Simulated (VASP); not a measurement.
Mg3H8:

```
CELL_PARAMETERS angstrom
4.80603 0.00000 0.00000
-2.40301 4.16214 0.00000
0.00000 0.00000 5.77536
ATOMIC_POSITIONS crystal
Mg 0.33333 0.66667 0.74450
Mg 0.33333 0.66667 0.25550
Mg 0.66667 0.33333 0.00000
H 0.45475 0.54525 0.50000
H 0.45475 0.90950 0.50000
H 0.09050 0.54525 0.50000
H 0.33333 0.66667 0.50000
H 0.08125 0.91875 0.00000
H 0.08125 0.16250 0.00000
H 0.83750 0.91875 0.00000
H 0.33333 0.66667 0.00000
```

The cell was built from a structure type or drawn by symmetry, and may not be a known phase.

```yaml
Program: VASP 6.6.1
Task: relaxation of cell and atoms
Functional: PBE
Potentials_or_basis: VASP PAW PBE potentials, release 64 (Mg_sv, H)
Cutoff: 600 eV
k_mesh: 6 × 6 × 4
Occupations: gaussian, width 0.1 eV
Spin: no spin polarisation
```

At the start: pressure 16.0 GPa; volume 10.50 Å³/atom.

Question: Where does the relaxation end?

Answer: Over 30 steps the energy falls by 358.5 meV/atom and the volume is 10.40 Å³/atom (-1.0 %); space group P-6m2 (No. 187, to 0.1 Å) before and after.

The path:
| step | energy change (eV) | largest force (eV/Å) | pressure (GPa) | volume (Å³) |
| --- | --- | --- | --- | --- |
| 1 | 0.0000 | 3.0125 | 16.00 | 115.53 |
| 2 | -2.2086 | 2.5405 | 2.00 | 133.65 |
| 3 | -2.2115 | 2.8101 | 0.77 | 136.10 |
| 4 | -2.6682 | 0.7380 | -2.85 | 141.49 |
| 5 | -2.6824 | 0.3599 | -3.55 | 142.77 |
| 6 | -2.8131 | 0.1349 | -2.10 | 136.94 |
| 7 | -2.8657 | 0.7097 | -0.58 | 131.51 |
| 8 | -2.9649 | 0.2942 | -0.38 | 127.31 |
| 9 | -3.0056 | 0.3724 | -0.02 | 122.82 |
| 10 | -3.0614 | 0.3472 | -0.10 | 120.59 |
| 11 | -3.1529 | 0.3453 | 0.00 | 113.96 |
| 12 | -3.2471 | 0.6830 | 2.06 | 101.11 |
| 13 | -3.2966 | 0.7080 | 1.96 | 100.22 |
| 14 | -3.4437 | 0.7329 | 1.97 | 97.53 |
| 15 | -3.2257 | 0.8301 | 4.51 | 92.01 |
| 16 | -3.4921 | 0.5433 | 2.27 | 96.12 |
| 17 | -3.4980 | 0.3497 | 2.56 | 95.25 |
| 18 | -3.4990 | 0.4011 | 2.49 | 95.46 |
| 19 | -3.5441 | 0.3860 | 1.69 | 96.80 |
| 20 | -3.6341 | 0.3393 | -0.42 | 100.90 |
| 21 | -3.6448 | 0.9475 | -3.49 | 109.37 |
| 22 | -3.6652 | 0.6705 | -2.32 | 105.69 |
| 23 | -3.7039 | 0.6678 | -2.02 | 106.31 |
| 24 | -3.8109 | 0.6535 | -1.06 | 108.16 |
| 25 | -3.9158 | 0.4507 | 1.00 | 111.76 |
| 26 | -3.9356 | 0.1386 | 0.65 | 113.01 |
| 27 | -3.9392 | 0.1086 | 0.47 | 113.79 |
| 28 | -3.9423 | 0.0675 | 0.00 | 114.31 |
| 29 | -3.9425 | 0.0545 | -0.15 | 114.47 |
| 30 | -3.9430 | 0.0340 | -0.13 | 114.38 |

Final structure:
```
Mg H
1.0
     4.33174    0.00000    0.00000
    -2.16587    3.75139    0.00000
     0.00000    0.00000    7.03892
Mg H
3 8
Direct
  0.33333 0.66667 0.72844
  0.33333 0.66667 0.27156
  0.66667 0.33333 0.00000
  0.49712 0.50288 0.50000
  0.49712 0.99424 0.50000
  0.00576 0.50288 0.50000
  0.33333 0.66667 0.50000
  0.17372 0.82628 0.00000
  0.17372 0.34744 0.00000
  0.65256 0.82628 0.00000
  0.33333 0.66667 0.00000
```

Caveat: the cutoff is under 1.25 times the usual one of these potentials, so pressure, stress and relaxed cells hold a basis-set (Pulay) error; a cell axis changed by over 15 % at a fixed basis, so the end point is rough.

A second look at the settings:

A setting needs another look in the VASP run above. ENCUT = 600 eV leaves little margin over the default cutoff (ENMAX) of the Mg_sv potential. An incomplete basis shows most in the stress, where it acts as a false pressure (Pulay stress), and so also in a relaxed cell. The usual choice for stresses is about 1.3 times the largest ENMAX.

The run was repeated with this line in the INCAR, and nothing else changed:

```
ENCUT = 650
```

|  | first run | second run |
| --- | --- | --- |
| relaxed volume per atom (Å³) | 10.40 | 10.52 |
| relaxed length of the first cell vector (Å) | 4.332 | 4.311 |
| relaxed length of the third cell vector (Å) | 7.039 | 7.189 |

With the change the relaxed volume per atom grows by 0.12 Å³ (1.2 %). As far as this setting goes, the second run's values are the better ones. But the second run ends far from its input cell, whose plane waves it kept, so it should be relaxed again from there. The other settings and the input cell are as before, and weren't tested. The table's cell vectors are those of the input file, which needn't be the axes named or drawn above.

Both runs used VASP 6.6.1, the later one in a build with local bug fixes that don't change this comparison. The second took 24 min on one core of an Intel Xeon 6975P-C, on a shared host.

Command line:

```sh
cat potpaw_PBE.64/Mg_sv/POTCAR potpaw_PBE.64/H/POTCAR > POTCAR
mpirun -np 1 vasp_std > vasp.out
```
